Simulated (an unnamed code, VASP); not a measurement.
# WS2 (Tungstenite) in two plane-wave programs

Aim: how closely do two programs agree when they are given the same cell, functional and k mesh? The cell is taken from a series of runs on this material, whose earlier steps may have relaxed, scaled, displaced or heated it; both programs get it as it stands.

Method: plane waves, with VASP 6.6.1 beside it; HSE06 form with 90 % exact exchange, screening 0.2078 1/A with an exact-exchange share of 0.9, in the unnamed code.

### Step 1. Starting point

Symmetry: P6_3/mmc, No. 194, hexagonal system. Conventional cell: a = 3.153 Å, b = 3.153 Å, c = 12.323 Å, α = 90.00°, β = 90.00°, γ = 120.00°. W has 6 S at 2.40 Å nearest. Nearest to S lie 3 W at 2.40 Å. Farther neighbours and most contacts between anions are not listed.

### Step 2. VASP: G0W0 gap, HSE06 form with 90 % exact exchange, screening 0.2078 1/A with an exact-exchange share of 0.9

Quasiparticle shifts depend on high empty states and on the cores, so they are the hardest test of two PAW sets.

Lines of VASP's logs that name or quote its potential files are left out.

The run reads the wave functions of an earlier VASP run, which isn't shown here.

The input, INCAR:

```
SYSTEM = WS2
PREC = Accurate
ENCUT = 340
ISMEAR = 0
SIGMA = 0.01
LREAL = .FALSE.
LHFCALC = .TRUE.
AEXX = 0.9
GGA = PE
HFSCREEN = 0.2078
LASPH = .TRUE.
NBANDS = 472
PRECFOCK = Fast
ALGO = EVGW0
NELMGW = 1
ENCUTGW = 150
NOMEGA = 64
NBANDSGW = 40
LWAVE = .FALSE.
LCHARG = .FALSE.
```

The input, POSCAR:

```
WS2
1.0
    3.1532000000      0.0000000000      0.0000000000
   -1.5766000000      2.7307513032      0.0000000000
    0.0000000000      0.0000000000     12.3230000000
W S
2 4
Direct
    0.3333333333      0.6666666667      0.2500000000
    0.6666666667      0.3333333333      0.7500000000
    0.3333333333      0.6666666667      0.6225000000
    0.6666666667      0.3333333333      0.1225000000
    0.3333333333      0.6666666667      0.8775000000
    0.6666666667      0.3333333333      0.3775000000
```

The input, KPOINTS:

```
Automatic mesh
0
Gamma
6 6 2
0 0 0
```

Potentials, in the order of the species: W_sv_GW and S_GW (PBE family, release 64).

Command:

```
mpirun -np 8 vasp_std
```

Numbers of over 12 decimals in the logs are rounded to 6 here.

The program printed:

```text
[banner, memory and clock lines left out]
running    8 mpi-ranks, on    1 nodes
 distrk:  each k-point on    8 cores,    1 groups
 distr:  one band on    1 cores,    8 groups

 POSCAR found type information on POSCAR W S
 POSCAR found :  2 types and       6 ions
|                                                                             |
|           W    W    AA    RRRRR   N    N  II  N    N   GGGG   !!!           |
|           W    W   A  A   R    R  NN   N  II  NN   N  G    G  !!!           |
|           W    W  A    A  R    R  N N  N  II  N N  N  G       !!!           |
|           W WW W  AAAAAA  RRRRR   N  N N  II  N  N N  G  GGG   !            |
|           WW  WW  A    A  R   R   N   NN  II  N   NN  G    G                |
|           W    W  A    A  R    R  N    N  II  N    N   GGGG   !!!           |
|                                                                             |
|     For optimal performance we recommend to set                             |
|       NCORE = 2 up to number-of-cores-per-socket                            |
|     NCORE specifies how many cores store one orbital (NPAR=cpu/NCORE).      |
|     This setting can greatly improve the performance of VASP for DFT.       |
|     The default, NCORE=1 might be grossly inefficient on modern             |
|     multi-core architectures or massively parallel machines. Do your [...]  |
|     Unfortunately you need to use the default for GW and RPA                |
|     calculations (for HF NCORE is supported but not extensively tested      |
|     yet).                                                                   |
|                                                                             |

|                                                                             |
|           W    W    AA    RRRRR   N    N  II  N    N   GGGG   !!!           |
|           W    W   A  A   R    R  NN   N  II  NN   N  G    G  !!!           |
|           W    W  A    A  R    R  N N  N  II  N N  N  G       !!!           |
|           W WW W  AAAAAA  RRRRR   N  N N  II  N  N N  G  GGG   !            |
|           WW  WW  A    A  R   R   N   NN  II  N   NN  G    G                |
|           W    W  A    A  R    R  N    N  II  N    N   GGGG   !!!           |
|                                                                             |
|     The default for ENCUTGWSOFT is different in this version of VASP.       |
|     please manually set ENCUTGWSOFT =150 in the INCAR file.                 |
|                                                                             |

 LDA part: xc-table for (Slater+PW92), standard interpolation
 found WAVECAR, reading the header
 POSCAR, INCAR and KPOINTS ok, starting setup
 FFT: planning ... GRIDC
 FFT: planning ... GRID_SOFT
 FFT: planning ... GRID
 reading WAVECAR
 the WAVECAR file was read successfully
 initial charge from wavefunction

 The Fermi energy was updated, please check that it is located mid-gap
 values below the HOMO (VB) or above the LUMO (CB) will cause erroneous energies
 E-fermi :   7.9758

 calculate exact exchange contribution
 the WAVEDER file was read successfully
energies w=
    0.000    0.000    1.400    0.000    2.797    0.000    4.188    0.000
    5.570    0.000    6.941    0.000    8.299    0.000    9.642    0.000
   10.969    0.000   12.280    0.000   13.572    0.000   14.848    0.000
   16.106    0.000   17.347    0.000   18.573    0.000   19.785    0.000
   20.984    0.000   22.171    0.000   23.349    0.000   24.519    0.000
   25.684    0.000   26.845    0.000   28.006    0.000   29.167    0.000
   30.333    0.000   31.505    0.000   32.687    0.000   33.882    0.000
   35.093    0.000   36.323    0.000   37.576    0.000   38.857    0.000
   40.169    0.000   41.518    0.000   42.910    0.000   44.349    0.000
   45.843    0.000   47.398    0.000   49.025    0.000   50.732    0.000
   52.529    0.000   54.430    0.000   56.449    0.000   58.603    0.000
   60.912    0.000   63.399    0.000   66.091    0.000   69.022    0.000
   72.232    0.000   75.771    0.000   79.697    0.000   84.088    0.000
   89.037    0.000   94.665    0.000  101.132    0.000  108.646    0.000
  117.488    0.000  128.052    0.000  140.893    0.000  156.833    0.000
  177.140    0.000  203.867    0.000  240.585    0.000  294.099    0.000
 responsefunction array rank=     456
 LDA part: xc-table for (Slater+PW92), standard interpolation

 allocating   8 responsefunctions rank=   456
 shmem allocating  64 responsefunctions rank=   456
 response function shared by NCSHMEM nodes    1
 Doing            8  frequencies on each core in blocks of           64
NQ=   1    0.0000    0.0000    0.0000,
|.........|.........|.........|.........|.........|.........|.........|.........
 performed       2198000 updates of chi_q(r,r)
 total number of BLAS operations       3389.52 Gflops
NQ=   2    0.1667   -0.0000    0.0000,
|.........|.........|.........|.........|.........|.........|.........|.........
 performed       6133000 updates of chi_q(r,r)
 total number of BLAS operations       9346.97 Gflops
NQ=   3    0.3333   -0.0000    0.0000,
|.........|.........|.........|.........|.........|.........|.........|.........
 performed      10068000 updates of chi_q(r,r)
 total number of BLAS operations      15497.69 Gflops
NQ=   4    0.5000   -0.0000    0.0000,
|.........|.........|.........|.........|.........|.........|.........|.........
 performed      13021000 updates of chi_q(r,r)
 total number of BLAS operations      20114.00 Gflops
NQ=   5    0.1667    0.1667    0.0000,
|.........|.........|.........|.........|.........|.........|.........|.........
 performed      16956000 updates of chi_q(r,r)
 total number of BLAS operations      26016.79 Gflops
NQ=   6    0.3333    0.1667    0.0000,
|.........|.........|.........|.........|.........|.........|.........|.........
 performed      21344000 updates of chi_q(r,r)
 total number of BLAS operations      33094.67 Gflops
NQ=   7    0.3333    0.3333    0.0000,
|.........|.........|.........|.........|.........|.........|.........|.........
 performed      23920000 updates of chi_q(r,r)
 total number of BLAS operations      37323.73 Gflops
NQ=   8    0.0000    0.0000    0.5000,
|.........|.........|.........|.........|.........|.........|.........|.........
 performed      26118000 updates of chi_q(r,r)
 total number of BLAS operations      40790.90 Gflops
NQ=   9    0.1667   -0.0000    0.5000,
|.........|.........|.........|.........|.........|.........|.........|.........
 performed      30053000 updates of chi_q(r,r)
 total number of BLAS operations      46720.98 Gflops
NQ=  10    0.3333   -0.0000    0.5000,
|.........|.........|.........|.........|.........|.........|.........|.........
 performed      33988000 updates of chi_q(r,r)
 total number of BLAS operations      52705.85 Gflops
NQ=  11    0.5000   -0.0000    0.5000,
|.........|.........|.........|.........|.........|.........|.........|.........
 performed      36941000 updates of chi_q(r,r)
 total number of BLAS operations      57364.04 Gflops
NQ=  12    0.1667    0.1667    0.5000,
|.........|.........|.........|.........|.........|.........|.........|.........
 performed      40876000 updates of chi_q(r,r)
 total number of BLAS operations      63131.29 Gflops
NQ=  13    0.3333    0.1667    0.5000,
|.........|.........|.........|.........|.........|.........|.........|.........
 performed      45264000 updates of chi_q(r,r)
 total number of BLAS operations      70114.90 Gflops
NQ=  14    0.3333    0.3333    0.5000,
|.........|.........|.........|.........|.........|.........|.........|.........
 performed      47840000 updates of chi_q(r,r)
 total number of BLAS operations      74400.16 Gflops
 resolving degeneracies of screened two electron integrals

 calculate QP shifts <psi_nk| G(iteration)W_0 |psi_nk>: iteration 1
 entering main loop
```

OUTCAR, selected parts (step 2):

```text
ion  position               nearest neighbor table
   1  0.333  0.667  0.250-   4 2.40   6 2.40   4 2.40   6 2.40   4 2.40   6 2.40
   2  0.667  0.333  0.750-   3 2.40   5 2.40   3 2.40   5 2.40   3 2.40   5 2.40
   3  0.333  0.667  0.623-   2 2.40   2 2.40   2 2.40
   4  0.667  0.333  0.123-   1 2.40   1 2.40   1 2.40
   5  0.333  0.667  0.877-   2 2.40   2 2.40   2 2.40
   6  0.667  0.333  0.377-   1 2.40   1 2.40   1 2.40

  LATTYP: Found a hexagonal cell.
 ALAT       =     3.1532000000
 C/A-ratio  =     3.9080933655

 Subroutine GETGRP returns: Found 24 space group operations
 (whereof 12 operations were pure point group operations)

The static configuration has the point symmetry D_3d.
 The point group associated with its full space group is D_6h.

 Found     14 irreducible k-points:

   k-points           NKPTS =     14   k-points in BZ     NKDIM =     72   number of bands    NBANDS=    472

   dimension x,y,z NGX =    20 NGY =   20 NGZ =   80
   dimension x,y,z NGXF=    40 NGYF=   40 NGZF=  160

   ENCUT  =  340.0 eV  24.99 Ry    5.00 a.u.   4.74  4.74 18.53*2*pi/ulx,y,z

   NELECT =      52.0000    total number of electrons

  energy-cutoff  :      340.00
  volume of cell :      106.11
      direct lattice vectors                 reciprocal lattice vectors
     3.153200000  0.000000000  0.000000000     0.317138145  0.183099794  0.000000000
    -1.576600000  2.730751303  0.000000000     0.000000000  0.366199587  0.000000000
     0.000000000  0.000000000 12.323000000     0.000000000  0.000000000  0.081149071

 k-points in reciprocal lattice and weights: Automatic mesh
   0.00000000  0.00000000  0.00000000       0.014
   0.16666667 -0.00000000  0.00000000       0.083
   0.33333333 -0.00000000  0.00000000       0.083
   0.50000000 -0.00000000  0.00000000       0.042
   0.16666667  0.16666667  0.00000000       0.083
   0.33333333  0.16666667  0.00000000       0.167
   0.33333333  0.33333333  0.00000000       0.028
   0.00000000  0.00000000  0.50000000       0.014
   0.16666667 -0.00000000  0.50000000       0.083
[...]
0.33333333  0.16666667  0.50000000       0.167
   0.33333333  0.33333333  0.50000000       0.028

 E-fermi :   7.9758

 QP shifts <psi_nk| G(iteration)W_0 |psi_nk>: iteration 1
 for sc-GW calculations column KS-energies equals QP-energies in previous step
 and V_xc(KS)=  KS-energies - (<T + V_ion + V_H > + <T+V_H+V_ion>^1  + <V_x>^1)
 k-point   1 :       0.0000    0.0000    0.0000
  band No.  KS-energies  QP-energies   sigma(KS)   V_xc(KS)     V^pw_x(r,r')   Z            occupation Imag(sigma)
    ...
     23       3.4541       4.5831     -15.6857     -17.0463     -17.1903       0.8298       2.0000       0.1638
     24       3.8272       5.1142     -14.7868     -16.3344     -16.7217       0.8316       2.0000       0.1868
     25       4.8647       5.7276     -14.5917     -15.6323     -15.6293       0.8293       2.0000       0.1461
     26       6.4019       7.0748     -15.5134     -16.3229     -16.2122       0.8311       2.0000       0.1050
     27      11.4069      10.8475     -13.9880     -13.3098     -10.1433       0.8249       0.0000      -0.2294
     28      11.4069      10.8475     -13.9880     -13.3098     -10.1433       0.8249       0.0000      -0.2294
     29      11.5840      10.9314     -13.9677     -13.1810      -9.8685       0.8295       0.0000      -0.2231
     30      11.5840      10.9314     -13.9677     -13.1810      -9.8685       0.8295       0.0000      -0.2231
    ...

 k-point   2 :       0.1667   -0.0000    0.0000
  band No.  KS-energies  QP-energies   sigma(KS)   V_xc(KS)     V^pw_x(r,r')   Z            occupation Imag(sigma)
    ...
     23       2.9737       4.3012     -14.7369     -16.3370     -16.6587       0.8297       2.0000       0.1926
     24       3.9152       5.1950     -14.7793     -16.3163     -16.6947       0.8326       2.0000       0.1828
     25       4.7237       5.6616     -14.8609     -15.9939     -15.9763       0.8277       2.0000       0.1521
     26       5.3210       6.1582     -15.1595     -16.1673     -16.1264       0.8307       2.0000       0.1324
     27      10.3991       9.9355     -13.3655     -12.8084      -9.6292       0.8322       0.0000      -0.2034
     28      10.9282      10.4247     -14.0137     -13.4052     -10.1985       0.8275       0.0000      -0.2169
     29      11.1692      10.6524     -14.0186     -13.3926     -10.1589       0.8257       0.0000      -0.2272
     30      11.2537      10.6918     -14.2507     -13.5686     -10.3177       0.8238       0.0000      -0.2314
    ...

 k-point   3 :       0.3333   -0.0000    0.0000
  band No.  KS-energies  QP-energies   sigma(KS)   V_xc(KS)     V^pw_x(r,r')   Z            occupation Imag(sigma)
    ...
     23       3.0684       4.3952     -15.0416     -16.6442     -16.9294       0.8279       2.0000       0.1952
     24       3.2364       4.5421     -15.1498     -16.7253     -16.9863       0.8287       2.0000       0.1896
     25       3.7144       4.8012     -14.4309     -15.7442     -15.7623       0.8276       2.0000       0.1823
     26       4.0061       5.0868     -14.6819     -15.9878     -15.9829       0.8276       2.0000       0.1738
     27      10.4282       9.9653     -13.5560     -12.9992      -9.7150       0.8313       0.0000      -0.2123
     28      10.8869      10.2944     -14.7467     -14.0269     -10.6457       0.8231       0.0000      -0.2336
     29      11.1045      10.4751     -14.9212     -14.1538     -10.7526       0.8203       0.0000      -0.2425
     30      11.3901      10.8295     -14.2681     -13.5878     -10.2245       0.8241       0.0000      -0.2445
    ...

 k-point   4 :       0.5000   -0.0000    0.0000
  band No.  KS-energies  QP-energies   sigma(KS)   V_xc(KS)     V^pw_x(r,r')   Z            occupation Imag(sigma)
    ...
     23       3.4690       4.7360     -14.8093     -16.3337     -16.6524       0.8312       2.0000       0.1834
     24       3.7147       4.9606     -14.9563     -16.4517     -16.7431       0.8331       2.0000       0.1770
     25       3.9151       5.0381     -14.0456     -15.3933     -15.4405       0.8332       2.0000       0.1712
     26       4.1751       5.2667     -14.4000     -15.7125     -15.7195       0.8317       2.0000       0.1650
     27      11.4853      10.7126     -15.6829     -14.7350     -11.2018       0.8152       0.0000      -0.2729
     28      11.5507      10.7638     -15.7226     -14.7554     -11.2143       0.8136       0.0000      -0.2767
     29      11.6638      10.9965     -14.2713     -13.4593     -10.0329       0.8218       0.0000      -0.2691
     30      12.0368      11.3031     -15.1880     -14.2884     -10.7847       0.8155       0.0000      -0.2934
    ...

[... 4 further parts left out ...]
```

This run has no spin polarisation, so a moment on W, if there is one, isn't seen.

### A fault in the set-up: too few frequencies

VASP gave no warning about it, but the frequency grid of VASP's run of step 2 is coarse. With NOMEGA = 64 and the range left to VASP, the grid reaches 294 eV, and near 10 eV its points lie 1.33 eV apart. A coarse grid also brings a wide broadening, because the default CSHIFT goes as OMEGAMAX/NOMEGA, and that shifts the quasiparticle levels.

The cure is more frequencies, with the end of the grid's dense part (OMEGAMAX) set by hand. CSHIFT is fixed as well, or the broadening would change with every grid. After a fresh ground state and empty bands, the GW step runs with these changes:

```diff
-NOMEGA = 64
+NOMEGA = 384
+MAXMEM = 1400
+OMEGAMAX = 30
+CSHIFT = 0.2
```

MAXMEM only caps each rank's memory. Started by `mpirun -np 8 vasp_std`, it gives these band edges in OUTCAR:

```text
 k-point   1 :       0.0000    0.0000    0.0000
  band No.  KS-energies  QP-energies   sigma(KS)   V_xc(KS)     V^pw_x(r,r')   Z            occupation Imag(sigma)
    ...
     26       6.4019       7.0867     -15.4984     -16.3229     -16.2122       0.8306       2.0000       0.0062
    ...
 k-point   5 :       0.1667    0.1667    0.0000
  band No.  KS-energies  QP-energies   sigma(KS)   V_xc(KS)     V^pw_x(r,r')   Z            occupation Imag(sigma)
    ...
     27       9.5821       9.1873     -13.1256     -12.6530      -9.4976       0.8353       0.0000      -0.0300
```

All runs of the test:

| run | NOMEGA | OMEGAMAX (eV) | CSHIFT (eV) | spacing near 10 eV (eV) | gap (eV) |
| --- | --- | --- | --- | --- | --- |
| first run | 64 | default | default | 1.33 | 2.172 |
| the same again | 64 | default | default | 1.33 | 2.172 |
| test | 192 | 30 | 0.4 | 0.30 | 2.109 |
| test | 192 | 30 | 0.2 | 0.30 | 2.103 |
| rerun | 384 | 30 | 0.2 | 0.15 | 2.101 |

Doubling the grid from 192 to 384 points moves the gap by 2 meV. Halving the broadening from 0.4 to 0.2 eV moves it by 6 meV. So the frequency integration is now good to about 0.02 eV. The first run was on 8 MPI ranks of AMD EPYC 7R13 (Zen 3), shared host. The new runs used another build of VASP 6.6.1, on 8 MPI ranks of AMD EPYC (Zen 3) in a virtual machine, shared host.

The quasiparticle gap on this mesh is 2.10 eV, not 2.17 eV: the first grid put it 0.07 eV (3 %) too high. The smallest direct gap goes from 2.87 to 2.82 eV. Any other number that rests on VASP's first quasiparticle levels is still that of the coarse grid. Convergence in the bands, the response cutoff and the k mesh is a separate matter, which this test doesn't settle.

(Continued in part 2 of 2.)

[Lines on the potential files, build, host, timing and source positions are cut from VASP's logs without a mark.]

[Logs are printed without paths, hosts, clocks, repeated set-up lines and the standing remarks that a program may print on its own settings, such as how far it seeks lower states.]

[Hosts, paths, dates, database ids (printed as entryN), source tags and the programs' standing remarks are cut or masked in the printed files.]
